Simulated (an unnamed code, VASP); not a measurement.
# Two plane-wave programs on Ti

```xyz
2
Lattice="2.9391 0.0000 0.0000 -1.4695 2.5453 0.0000 0.0000 0.0000 4.6560" Properties=species:S:1:pos:R:3 pbc="T T T"
Ti    0.0000    1.6969    1.1640
Ti    1.4695    0.8484    3.4920
```

Alike in both runs: task single point; functional PBE; k mesh 12 × 12 × 7; occupations fermi-dirac, width 1 eV; no spin polarisation.

```csv
,VASP,unnamed code
version,VASP 6.6.1,unnamed code
potentials or method,"VASP PAW PBE potentials, release 64 (Ti_sv), cutoff 520 eV","plane waves (420 eV) with PAW, scalar-relativistic"
valence electrons in the cell,24,24
```

|  | VASP | unnamed code | unnamed code less VASP |
| --- | --- | --- | --- |
| pressure (GPa) | 17.2 | 17.7 | +0.52 |
| traceless stress, the component that is largest in VASP (GPa) | 2.34 | 2.42 | +0.076 |

Cost of the runs:

|  | VASP | unnamed code |
| --- | --- | --- |
| wall time | not given | 3.4 s |
| run on | 1 core | 1 thread |
| processor | Intel Xeon 6975P-C | Intel Xeon Platinum 8259CL (Skylake/Cascade Lake) |
| launch command | `mpirun -np 1 vasp_std > vasp.out` | `dft run input.yaml --threads 1 --pin off --max-ram 3584MiB --backend cpu --events-out ev --progress --plain --runs-dir out` |

Each time is that of a single run on a host shared with other jobs, which can slow it. A time includes anything else that the run computed. The unnamed code was a development build. These times show the scale of the cost.

A closer look at the VASP input:

The output of the VASP run above holds a warning:

```
Your highest band is occupied at some k-points! Unless you are
performing a calculation for an insulator or semiconductor, without
unoccupied bands, you have included TOO FEW BANDS!! Please increase
the parameter NBANDS in file INCAR to ensure that the highest band
is unoccupied at all k-points. It is always recommended to include
a few unoccupied bands to accelerate the convergence of
molecular-dynamics runs (even for insulators or semiconductors),
since the presence of unoccupied bands improves wavefunction
prediction and helps to suppress 'band-crossings'.
```

With 19 bands the highest one wasn't always empty. A run without an empty band can't tell whether further states should be occupied, and if they should, its results are off.

The run was repeated with this line in the INCAR, and nothing else changed:

```
NBANDS = 27
```

The warning no longer appears.

|  | first run | second run |
| --- | --- | --- |
| energy per atom, σ → 0 (eV) | -8.0475 | -8.0369 |
| pressure (GPa) | 17.15 | 17.45 |

With the change the energy per atom rises by 0.0106 eV and the pressure rises by 0.30 GPa. As far as this setting goes, the second run's values are the better ones. The other settings and the input cell are as before, and weren't tested.

Both runs used VASP 6.6.1, the later one in a build with local bug fixes that don't change this comparison.
